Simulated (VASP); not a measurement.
CaSi2Se4:

```xyz
7
Lattice="2.5596 0.0000 0.0000 0.0000 2.5596 0.0000 0.0000 0.0000 16.0245" Properties=species:S:1:pos:R:3 pbc="T T T"
Ca    1.2798    1.2798    0.0000
Si    0.0000    0.0000   11.7987
Si    0.0000    0.0000    4.2258
Se    0.0000    0.0000   14.0102
Se    0.0000    0.0000    9.5872
Se    0.0000    0.0000    6.4372
Se    0.0000    0.0000    2.0143
```

The cell was built by a generator and needn't be a form met in nature.

| Item | Value |
| --- | --- |
| Program | VASP 6.6.1 |
| Task | relaxation of cell and atoms |
| Functional | PBE |
| Dispersion | D3(BJ) |
| Potentials or basis | VASP PAW PBE potentials, release 64 (Ca_sv, Si, Se) |
| Cutoff | 600 eV |
| k mesh | 6 × 6 × 1 |
| Occupations | gaussian, width 0.1 eV |
| Spin | no spin polarisation |

At the start: pressure 45.6 GPa; volume 15.00 Å³/atom.

Q: Where does the relaxation end?

A: Over 19 steps the energy falls by 757.5 meV/atom and the volume is 22.16 Å³/atom (+47.7 %); space group P4/mmm (No. 123, to 0.05 Å).

The path:
```csv
step,energy change (eV),largest force (eV/Å),pressure (GPa),volume (Å³)
1,0.0000,2.7795,45.64,104.99
2,-2.0630,1.0781,-7.89,184.11
3,-4.5439,0.9165,3.95,140.21
4,-4.7769,1.1606,1.90,150.39
5,-4.6748,0.9755,-4.21,159.21
6,-4.7878,1.0890,-0.28,152.76
7,-4.8257,1.1196,0.64,151.68
8,-5.0791,0.9338,-0.87,153.43
9,-5.2318,0.5491,-1.24,155.16
10,-5.1523,0.5894,0.69,158.39
11,-5.2650,0.2450,-0.94,156.33
12,-5.2779,0.1305,0.73,152.87
13,-5.2792,0.1012,0.31,153.66
14,-5.2907,0.0847,0.26,153.54
15,-5.2933,0.1408,0.24,153.45
16,-5.2979,0.1268,-0.09,154.42
17,-5.2997,0.1119,-0.41,155.50
18,-5.3022,0.0483,-0.17,155.25
19,-5.3026,0.0241,-0.03,155.12
```

Final structure:
```
Ca Si Se
1.0
     2.92389    0.00000    0.00000
     0.00000    2.92389    0.00000
     0.00000    0.00000   18.14396
Ca Si Se
1 2 4
Cartesian
  1.4619 1.4619 0.0000
  0.0000 2.9239 13.2072
  0.0000 0.0000 4.9367
  0.0000 0.0000 16.0956
  0.0000 0.0000 10.8011
  0.0000 0.0000 7.3429
  0.0000 0.0000 2.0483
```

Caveat: the k mesh is coarse (spacing up to 0.41 Å⁻¹), so the values aren't converged; the volume moved by over 15 % at a fixed basis, so the end points are rough.

Timing: the PBE+D3(BJ) cell relaxation behind this (7 atoms in its input) took 12 min (wall time) on one MPI rank of Intel Xeon Platinum 8488C (Sapphire Rapids). Launch command: `mpirun -np 1 vasp_std > vasp.out`. The host was shared with other jobs, which can slow a run.

Checking the settings:

The output of the VASP run above holds a warning:

```
Your highest band is occupied at some k-points! Unless you are
performing a calculation for an insulator or semiconductor, without
unoccupied bands, you have included TOO FEW BANDS!! Please increase
the parameter NBANDS in file INCAR to ensure that the highest band
is unoccupied at all k-points. It is always recommended to include
a few unoccupied bands to accelerate the convergence of
molecular-dynamics runs (even for insulators or semiconductors),
since the presence of unoccupied bands improves wavefunction
prediction and helps to suppress 'band-crossings'.
```

With 25 bands the highest one wasn't always empty. A run without an empty band can't tell whether further states should be occupied, and if they should, its results are off.

So the calculation was run again with this line in the INCAR, and nothing else changed:

```
NBANDS = 35
```

The warning no longer appears.

|  | first run | second run |
| --- | --- | --- |
| relaxed volume per atom (Å³) | 22.16 | 22.15 |
| relaxed length of the first cell vector (Å) | 2.924 | 2.923 |
| relaxed length of the third cell vector (Å) | 18.144 | 18.145 |

Here the values hardly move, which could only be known by checking.

Both runs used VASP 6.6.1, the later one in a build with local bug fixes. The second took 13 min on one core of an Intel Xeon Platinum 8375C, on a shared host.
